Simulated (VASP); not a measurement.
A run of VASP 6.6.1 is set up as follows.

File INCAR:

```
SYSTEM = GaAs
ALGO = Normal
EDIFF = 1E-8
ENCUT = 520
ISIF = 2
ISMEAR = 0
LASPH = .TRUE.
LCALCEPS = .TRUE.
LCHARG = .FALSE.
LMIXTAU = .TRUE.
LREAL = .FALSE.
LWAVE = .FALSE.
METAGGA = R2SCAN
NELM = 60
PREC = Accurate
SIGMA = 0.01
```

KPOINTS

```
k-points
0
G
  6 6 6
  0 0 0
```

Contents of POSCAR:

```
GaAs
1.0
    0.0000000000      2.8330831922      2.8330831922
    2.8330831922      0.0000000000      2.8330831922
    2.8330831922      2.8330831922      0.0000000000
Ga As
1 1
Direct
    0.0000000000      0.0000000000      0.0000000000
    0.2500000000      0.2500000000      0.2500000000
```

Potentials or basis: VASP PAW PBE potentials, release 64 (Ga_d, As).

Launch:

```console
$ cat potpaw_PBE.64/Ga_d/POTCAR potpaw_PBE.64/As/POTCAR > POTCAR
$ mpirun -np 1 vasp_std > vasp.out
```

Question: What does it give for the electronic dielectric tensor (diagonal)?

Answer: 11.03.

Question: Predict the Born charges (mean of the diagonal).

Answer: Ga +2.14; As -2.14 e.

Question: Estimate the band gap on the k mesh.

Answer: 0.94 eV, direct.

Electronic dielectric tensor:
```
11.03  0.00  0.00
 0.00 11.03  0.00
 0.00  0.00 11.03
```

Caveat: the PAW data sets were made with another functional, which shifts forces and pressure a little. r2SCAN opens gaps a little over a GGA but as a rule still falls short of measured ones.

Time and hardware: the VASP run behind this (2 atoms in its input) needed 57 min on one MPI rank of AMD EPYC 9R45 (Zen 5). The host was shared with other jobs.

A closer look at the VASP input:

The output of the VASP run above holds a warning:

```
One or more components of EFIELD_PEAD are too large for comfort. In
all probability, you are too near to the onset of Zener tunneling.
Possible SOLUTIONS:
) Choose a smaller electric field.
) Use a less dense grid of k-points.
```

The finite field is too strong for this gap and k mesh. Near the onset of Zener tunnelling the polarised state is no longer stable, and the response needn't be linear. A weaker field also needs a tight EDIFF, as the signal shrinks with it.

So the calculation was run again with this line in the INCAR, all else as before:

```
EFIELD_PEAD = 0.002 0.002 0.002
```

The warning no longer appears.

|  | first run | second run |
| --- | --- | --- |
| electronic dielectric constant, mean of the diagonal | 11.03 | 10.81 |
| largest Born charge in size, mean of the diagonal (e) | 2.14 | 2.12 |

With the change the dielectric constant falls by 0.22 (2.0 %). The weaker field's signal is nearer the noise of the electronic convergence, so the difference is a guide to the uncertainty rather than a correction.

Both runs used VASP 6.6.1, the later one in a build with local bug fixes that don't change this comparison. The second took 21 min on one core of an Intel Xeon Platinum 8375C, on a shared host.
